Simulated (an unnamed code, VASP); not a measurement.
# Cross-check of WS2 (Tungstenite) between VASP and the unnamed code

Aim: how closely do two programs agree when they are given the same cell, functional and k mesh? The cell is taken from a series of runs on this material, whose earlier steps may have relaxed, scaled, displaced or heated it; both programs get it as it stands.

Program: the unnamed code. Level of theory: plane waves, with VASP 6.6.1 beside it; HSE06 form with 10 % exact exchange, screening 0.2078 1/A. Results are calculated unless marked as measured.

**1. Set-up**

Symmetry: P6_3/mmc, No. 194, hexagonal system. Conventional cell: a = 3.180 Å, b = 3.180 Å, c = 12.500 Å, α = 90.00°, β = 90.00°, γ = 120.00°. Nearest to W lie 6 S at 2.41 Å. S has 3 W at 2.41 Å nearest. Farther neighbours and most contacts between anions are not listed.

**2. The unnamed code: G0W0 gap, HSE06 form with 10 % exact exchange, screening 0.2078 1/A**

The unnamed code runs on its default PAW (the set named soft_2) files.

Quasiparticle shifts depend on high empty states and on the cores, so they are the hardest test of two PAW sets.

Contents of input.yaml:

```yaml
crystal:
  lattice:
    - [3.18, 0.0, 0.0]
    - [-1.59, 2.753960784, 0.0]
    - [0.0, 0.0, 12.5]
  atoms:
    - { symbol: W, position: [0.3333333333, 0.6666666667, 0.25] }
    - { symbol: W, position: [0.6666666667, 0.3333333333, 0.75] }
    - { symbol: S, position: [0.3333333333, 0.6666666667, 0.625] }
    - { symbol: S, position: [0.6666666667, 0.3333333333, 0.125] }
    - { symbol: S, position: [0.3333333333, 0.6666666667, 0.875] }
    - { symbol: S, position: [0.6666666667, 0.3333333333, 0.375] }
kpoints:
  mp_grid: { grid: [6, 6, 2] }
hamiltonian:
  xc:
    exchange: pbe
    correlation: pbe
    exx: { coeff: 0.1, omega: 0.2078 }
scf:
  occupations: { method: fixed }
gw:
  n_empty_bands: 456
  ecut_chi: 150.0
  qp_bands: [v2, c2]
  qp_kpoints: band_edges
  screening: { model: contour_deformation }
```

Run with:

```sh
$ dft run input.yaml --threads 3 --pin off --max-ram 64512MiB --backend cuda --devices 1 --max-vram 24GiB --events-out ev --progress --plain --runs-dir out
```

Numbers of over 12 decimals in the logs are rounded to 6 here.

The log of the run:

```text
GPUs: using 1 of 1 available (devices: 1).
Engine: dft, x86_64-unknown-linux-gnu
Pseudopotentials: kind: paw
Pseudopotential: W, paw, valence charge 14, recommended cutoff 420 eV (normal), W.paw
Pseudopotential: S, paw, valence charge 6, recommended cutoff 420 eV (normal), S.paw
Functional definition: unnamed
  parameter a_1 = 0.1
  parameter omega_1 = 0.2078/angstrom
  exchange = pbe_x + (-a_1)*pbe_x_sr(omega_1) + a_1*exact_x_sr(omega_1)
  correlation = pbe_c
davidson cushion auto → on  (no smearing: the cushion is to keep the highest requested band from converging to the state above it; pin scf.eigensolver.cushion to override)
device memory: the entry about to start is reckoned to put 1.1 GiB on a device that reports 59.7 GiB free (of which the cap on the GPU budget leaves the run 24.0 GiB)
GPU FFT provider: cuFFT
GPU libraries: cuBLAS 13.8.2, cuFFT 12.4.0, cuSOLVER 12.3.4
Crystal: 6 atoms, lattice volume = 109.470 Å³
Basis set: ecut = 420 eV, 2129 PW (Γ)
Bands: 32, of which v1, the nominal top of the filled ones, is band 26 counted from 1 (25 counted from 0)
Symmetry: 24 space group operations
Space group: P63/mmc (ITA 194), of the structure as read, at distance tolerance 4.8e-5 Å
k-points: 14 of 72
Non-local potential: W, projectors of the file, l = 0: 3, l = 1: 2, l = 2: 2, l = 3: 1
Non-local potential: S, projectors of the file, l = 0: 2, l = 1: 2, l = 2: 2
PAW form: soft (Blöchl's): semilocal exchange-correlation on the pseudo side does not see the compensation charge
PAW frozen core: W, regenerated for the run's functional, and the local potential with it (the file was generated under x = pbe(κ = 0.804, μ = 0.219515), c = pbe(β = 0.066725))
PAW frozen core: S, regenerated for the run's functional, and the local potential with it (the file was generated under x = pbe(κ = 0.804, μ = 0.219515), c = pbe(β = 0.066725))
PAW one-centre angular grid: W, 590 points (default); XC on 64 Gauss nodes
PAW one-centre angular grid: S, 110 points (default); XC on 64 Gauss nodes
Initial density: superposition of atomic densities (neutral atoms: chi_scale 0, normalization atom), corrected by the library's trained network
Initial wavefunctions: pseudopotential atomic-orbital guess
GPU buffer pool allocated for 51840 grid points (all kernels)
GPU transforms: local potential and band sums: pruned to the plane-wave sphere, on 24×24×90
Functional: x = pbe(κ = 0.804, μ = 0.219515), c = pbe(β = 0.066725), warm-up for x = pbe(κ = 0.804, μ = 0.219515) + 0.1 (exact − pbe) at short range (hse, ω = 0.2078 Å⁻¹), c = pbe(β = 0.066725)
SCF iter   1: F=—  HF=-24382.778843 eV  |F-HF|=—  |Δ(HF+E_count)|=         —  Δρ=4.98e-3  dr2=8.35e-3  ethr=1.77e-3  ⟨swp⟩=6.4  Hψ=1970  notcnv=0
preconditioner: auto → none  [insulator: Δε(μ)=1.036 eV  Ē_g=8.397 eV  n_scr=26 (ndim 8)  ℏωp=21.3 eV  f_vac=0.025]
SCF iter   2: F=—  HF=-24382.787580 eV  |F-HF|=—  |Δ(HF+E_count)|=   8.74e-3  Δρ=2.63e-3  dr2=4.61e-3  ethr=1.61e-5  ⟨swp⟩=4.4  Hψ=1430  notcnv=0
SCF iter   3: F=—  HF=-24382.792428 eV  |F-HF|=—  |Δ(HF+E_count)|=   4.85e-3  Δρ=2.20e-3  dr2=1.43e-2  ethr=8.87e-6  ⟨swp⟩=4.0  Hψ=1341  notcnv=0  recentre
iter 4 solved again at ethr=1.70e-7 eV; its pass at ethr=8.87e-6 eV (dr2=8.82e-5 eV) is discarded
SCF iter   4: F=-24382.791135 eV  HF=-24382.791070 eV  |F-HF|=6.49e-5  |Δ(HF+E_count)|=   1.36e-3  Δρ=4.03e-4  dr2=9.16e-5  ethr=1.70e-7  ⟨swp⟩=3.0  Hψ=2343  notcnv=0
SCF 1 stopped early in 4 iterations: F = -24382.791135 eV  dr2 = 9.16e-5
  greatest PAW one-centre occupation: 0.999 electrons in one spin orbital (limit 2), on the W atom at site 1 (counted from 0), in its partial waves of l = 0
device memory: the entry about to start is reckoned to put 1.7 GiB (of the 1.8 GiB reckoned in all, the device holds 0.1 GiB already) on a device that reports 59.6 GiB free (of which the cap on the GPU budget leaves the run 23.9 GiB)
GPU FFT provider: cuFFT
GPU libraries: cuBLAS 13.8.2, cuFFT 12.4.0, cuSOLVER 12.3.4
Initial density: handed on by an earlier stage of this run
Initial wavefunctions: those handed on with the density
GPU buffer pool allocated for 51840 grid points (all kernels)
GPU transforms: local potential and band sums: pruned to the plane-wave sphere, on 24×24×90
Functional: x = pbe(κ = 0.804, μ = 0.219515) + 0.1 (exact − pbe) at short range (hse, ω = 0.2078 Å⁻¹), c = pbe(β = 0.066725)
Exchange kernel: α = 0.1000, screened, ω = 0.2078 Å⁻¹, Wigner–Seitz truncation, v(0) = 1045.1350 eV·Å³, q-mesh 6×6×2, nearest image of the exchange supercell L = 19.08 Å, pair-density grid 15×15×54, without the augmentation charges, whose exchange is taken in its separable form by FFT convolution over the k-point mesh (sized by the pseudopotential files, 20×20×90 at the most), smooth part of the exact exchange by density-matrix convolution in up to 3.06 GiB of GPU memory as planned if the GPU has room (build and FFT work areas not counted)
[...]
Frozen-core exchange: fock
SCF iter   1: F=—  HF=-24384.387826 eV  |F-HF|=—  |Δ(HF+E_count)|=         —  Δρ=9.57e-6  dr2=1.38e-7  ethr=4.85e-9  ⟨swp⟩=3.0  Hψ=1187  notcnv=0
preconditioner: auto → none  [insulator: Δε(μ)=1.252 eV  Ē_g=8.952 eV  n_scr=26 (ndim 8)  ℏωp=21.3 eV  f_vac=0.022]
iter 2 solved again at ethr=8.40e-12 eV; its pass at ethr=2.61e-10 eV (dr2=4.37e-9 eV) is discarded
[...]
Exchange-term sweep: 12 of 14 (spin, k) points
Exchange-term sweep: 13 of 14 (spin, k) points
Exchange-term sweep: 14 of 14 (spin, k) points
G₀W₀ screening: q 1/14
[... further progress lines ...]
hybrid SCF converged: 2 outer / 10 inner (+4 warm-up), last move |dexx| = 6.97e-9 eV, tail = 1.05e-8 eV
Stability not checked: this state was not tested for a lower state beside it, because the functional holds exact exchange (a hybrid, or Hartree-Fock), whose exchange loop this test does not read (fock_operator; see scf.lower_state_search)
Free energy (F): -24384.387826 eV
Frozen-core exchange: fock
Harris-Foulkes:  -24384.387826 eV  (|F-HF|=1.67e-9)
Internal energy: -24384.387826 eV  (E = F + TS)
E sigma→0 (E₀):  -24384.387826 eV
Fermi energy:    11.138443 eV
--- Per-component energies (eV) ---
  E_band       = -431.517269
  E_kinetic    = 1330.603256
  E_local      = -3633.937163  (includes V_loc(G=0)·N_el)
  E_nonlocal   = 115.169589
  E_hartree    = 1445.029761
  E_xc         = -849.625069
  E_vxc        = -762.667020  (∫ρ·V_xc dr)
  E_exx        = -50.640473  (= α·E_x^exact, valence–valence)
  E_paw        = -19550.715032  (= ΣΔE_a)
  E_vpaw       = -269.464573  (= ΣTr[D̂ρ^β])
  E_aug_tail   = -0.000118  (compensation charges beyond the density's cutoff)
  E_ewald      = -3187.763116
  E_core_change = -2.509460  (= ΣΔE_core)
  E_smearing   = -0.000000  (= −TS)
  E_closure    = -0.000000  (closes the sum)
  Σ components = -24384.387826   (vs F -24384.387826, Δ=-3.64e-12)
--- Band table (eV; the first three rows and the last of 14) ---
  k-point 0: bands = [... 22 lower, 8.7652, 9.4432, 10.0068, 11.1384, 13.6532, 13.6532, 13.6616]
  k-point 1: bands = [... 22 lower, 8.7426, 8.7426, 10.8159, 10.8159, 13.6490, 13.6490, 13.6490]
  k-point 2: bands = [... 22 lower, 8.6854, 9.5307, 9.9097, 10.2945, 12.9418, 13.3725, 13.5117]
  k-point 13: bands = [... 22 lower, 7.9167, 7.9167, 10.4638, 10.4638, 12.4876, 12.4876, 14.0798]
  guard bands above this table: 3 of the run's 32 bands. The solve was not asked for them (output.publish_guard_bands: true or output.eigenvalues: true publishes all)
--- G₀W₀: contour deformation, 7 samples at zero and on the imaginary axis and 1 off it, 72 q-points, 456 empty bands' worth ---
  eigenvalues of the whole cell's RPA ε∞ on this k-mesh (on a slab, of 1 + 4πα/V) = 5.0406, 12.6908, 12.6908; static W/v taken at q = 0 is 0.080848
  bands read: the sum over 482 bands ends inside a degenerate multiplet in 1 slot, whose members it reads at an even weight; the widest, k=12: bands 482 to 483 (counted from 1) at 1/2 each
  gw.qp_kpoints: band_edges: 10 of 14 stored k-points solved, in 1 pass; an edge of the gap read off the rows below is read off those points alone
    valence top: of the k-points left out ik 6 came nearest to being solved in a further pass, in band 26 (counted from 1, as in the quasiparticle table): it holds the edge there only if its correction is more favourable than any solved in that band by at least 1.587 eV; those differ by 0.033 eV
    conduction bottom: of the k-points left out ik 4 came nearest to being solved in a further pass, in band 27 (counted from 1, as in the quasiparticle table): it holds the edge there only if its correction is more favourable than any solved in that band by at least 0.664 eV; those differ by 0.118 eV
    ik  band        ε_KS         Σx   Σc(E_QP)       V_xc       Z   E_QP_lin       E_QP  E_QP is
     0    25     10.0068   -18.1900     0.8711   -17.0852  0.7599     9.7724     9.7732  root
     0    26     11.1384   -19.4479     0.4234   -18.8289  0.7635    10.9425    10.9428  root
     0    27     13.6532   -13.6489    -4.3235   -18.1695  0.7654    13.8508    13.8502  root
     0    28     13.6532   -13.6489    -4.3235   -18.1695  0.7654    13.8508    13.8502  root
     1    25     10.8159   -19.1314     0.6537   -18.2592  0.7638    10.5969    10.5974  root
     1    26     10.8159   -19.1314     0.6537   -18.2592  0.7638    10.5969    10.5974  root
     1    27     13.6490   -13.6067    -4.3087   -18.1074  0.7651    13.8416    13.8410  root
     1    28     13.6490   -13.6067    -4.3087   -18.1074  0.7651    13.8416    13.8410  root
     2    25      9.9097   -18.8147     0.9760   -17.6302  0.7581     9.7006     9.7012  root
     2    26     10.2945   -19.1482     0.8059   -18.1413  0.7614    10.0931    10.0935  root
     2    27     12.9418   -13.1057    -3.9944   -17.1865  0.7671    13.0283    13.0281  root
     2    28     13.3725   -14.0043    -4.0674   -18.2065  0.7577    13.5076    13.5073  root
     3    25     10.2188   -19.1639     0.9067   -18.0479  0.7609    10.0090    10.0095  root
     3    26     10.2188   -19.1639     0.9067   -18.0479  0.7609    10.0090    10.0095  root
     3    27     13.2166   -13.4883    -4.1184   -17.7188  0.7640    13.3288    13.3285  root
     3    28     13.2166   -13.4883    -4.1184   -17.7188  0.7640    13.3288    13.3285  root
     8    25      9.5364   -19.4273     1.1603   -18.0732  0.7552     9.3420     9.3426  root
     8    26      9.5715   -19.4715     1.1366   -18.1497  0.7547     9.3859     9.3864  root
     8    27     12.3902   -12.8443    -3.8074   -16.7312  0.7740    12.4697    12.4696  root
     8    28     13.1612   -14.0859    -4.2189   -18.4509  0.7608    13.3076    13.3073  root
     9    25      9.5584   -19.4566     1.1468   -18.1200  0.7550     9.3680     9.3686  root
     9    26      9.5584   -19.4566     1.1468   -18.1200  0.7550     9.3680     9.3686  root
     9    27     12.7551   -13.3863    -3.9843   -17.4819  0.7696    12.8665    12.8663  root
     9    28     12.7551   -13.3863    -3.9843   -17.4819  0.7696    12.8665    12.8663  root
[...]
12    25     10.3852   -18.6547     0.4714   -17.9707  0.7667    10.1720    10.1725  root
    12    26     10.5573   -19.0836     0.4017   -18.4860  0.7664    10.3611    10.3615  root
    12    27     12.4874   -15.6446    -3.8643   -19.6708  0.7643    12.6496    12.6492  root
    12    28     12.4874   -15.6446    -3.8643   -19.6708  0.7643    12.6496    12.6492  root
    13    25     10.4638   -18.8290     0.4347   -18.1893  0.7666    10.2584    10.2588  root
    13    26     10.4638   -18.8290     0.4347   -18.1893  0.7666    10.2584    10.2588  root
    13    27     12.4876   -15.6505    -3.8643   -19.6768  0.7642    12.6499    12.6496  root
    13    28     12.4876   -15.6505    -3.8643   -19.6768  0.7642    12.6499    12.6496  root
```

Run time: 57 s. Hardware: 1 × NVIDIA H100 80GB HBM3 (shared by up to 3 runs) with 3 threads of AMD EPYC 7R13 (Zen 3), shared host; peak memory 2.2 GiB.

In the SCF lines HF is the Harris–Foulkes energy and dr2 the Hartree energy of the density residual, in eV; the loop may stop once dr2 is under the threshold and the program's other checks hold. Hψ counts applications of the Hamiltonian.

**Correction: the share of exact exchange, and the frequency grid**

This part doesn't show the input or log of the run discussed here.

The two programs did not start from the same functional. The comparison was meant to have 10 % exact exchange, as the headings say and as the unnamed code was given, but the INCAR of VASP's G0W0 run has AEXX = 0.25. That is a valid input, so VASP had no reason to object, and the first comparison says nothing about the programs. The ground state, the empty bands and the GW step all have to be run again with the right share.

The frequency grid needs mending too. The log has this warning:

```text
 -----------------------------------------------------------------------------
|                                                                             |
|           W    W    AA    RRRRR   N    N  II  N    N   GGGG   !!!           |
|           W    W   A  A   R    R  NN   N  II  NN   N  G    G  !!!           |
|           W    W  A    A  R    R  N N  N  II  N N  N  G       !!!           |
|           W WW W  AAAAAA  RRRRR   N  N N  II  N  N N  G  GGG   !            |
|           WW  WW  A    A  R   R   N   NN  II  N   NN  G    G                |
|           W    W  A    A  R    R  N    N  II  N    N   GGGG   !!!           |
|                                                                             |
|     Automatic setting of frequency mesh for GW failed. Frequency mesh       |
|     properly not suitable for determining QP energies. Consider             |
|     increasing number of kpoints.                                           |
|                                                                             |
 -----------------------------------------------------------------------------
```

The input set NOMEGA = 64 and nothing else about the grid, which reaches 246 eV with a spacing of 0.76 eV near 10 eV. Its first step, 0.86 eV, is too large beside a starting gap of 1.60 eV. The warning suggests more k points, but the grid itself can be refined on the same mesh. Unless CSHIFT is set, fewer frequencies also mean a wider broadening of the response, and a wide broadening shifts the quasiparticle levels.

The rerun takes more frequencies, sets the end of the grid's dense part (OMEGAMAX), and fixes CSHIFT so that grid and broadening can be tested one at a time. After a fresh ground state and empty bands, the GW step runs with these changes:

```diff
-AEXX = 0.25
+AEXX = 0.1
-HFSCREEN = 0.2
+HFSCREEN = 0.2078
-NOMEGA = 64
+NOMEGA = 384
+MAXMEM = 1400
+OMEGAMAX = 30
+CSHIFT = 0.2
```

MAXMEM only caps each rank's memory. Started by `mpirun -np 8 vasp_std`, it gives these band edges in OUTCAR:

```text
 k-point   1 :       0.0000    0.0000    0.0000
  band No.  KS-energies  QP-energies   sigma(KS)   V_xc(KS)     V^pw_x(r,r')   Z            occupation Imag(sigma)
    ...
     26       7.3557       7.1935     -15.4925     -15.2810     -15.9079       0.7668       2.0000       0.0029
    ...
 k-point   5 :       0.1667    0.1667    0.0000
  band No.  KS-energies  QP-energies   sigma(KS)   V_xc(KS)     V^pw_x(r,r')   Z            occupation Imag(sigma)
    ...
     27       8.6085       8.7192     -13.5625     -13.7048      -9.8183       0.7773       0.0000      -0.0442
```

The series that tests it:

| run | NOMEGA | OMEGAMAX (eV) | CSHIFT (eV) | spacing near 10 eV (eV) | grid warning | gap (eV) |
| --- | --- | --- | --- | --- | --- | --- |
| first run | 64 | default | default | 0.76 | yes | 1.745 |
| with AEXX mended | 64 | default | default | 0.74 | yes | 1.623 |
| test | 192 | 30 | 0.4 | 0.30 | no | 1.538 |
| test | 192 | 30 | 0.2 | 0.30 | no | 1.530 |
| rerun | 384 | 30 | 0.2 | 0.15 | no | 1.526 |

Doubling the grid from 192 to 384 points moves the gap by 4 meV, and the warning is gone. Halving the broadening from 0.4 to 0.2 eV moves it by 8 meV. The rerun is thus converged in the frequency integration to about 0.02 eV. The first run was on 8 MPI ranks of Intel Xeon 6975P-C (Granite Rapids), shared host. The new runs used another build of VASP 6.6.1, on 8 MPI ranks of AMD EPYC (Zen 3) in a virtual machine, shared host.

The quasiparticle gap on this mesh is 1.53 eV, not 1.75 eV: the first set-up put it 0.22 eV (14 %) too high. Convergence in the bands, the response cutoff and the k mesh is a separate matter, which this test doesn't settle.

(Part 1 of 2 ends here.)

[Lines on the potential files, build, host, timing and source positions are cut from VASP's logs without a mark.]

[Logs are printed without paths, hosts, clocks, repeated set-up lines and the standing remarks that a program may print on its own settings, such as how far it seeks lower states.]

[Hosts, paths, dates, database ids (printed as entryN), source tags and the programs' standing remarks are cut or masked in the printed files.]

[VASP runs that did not converge can be left out without a line of their own.]
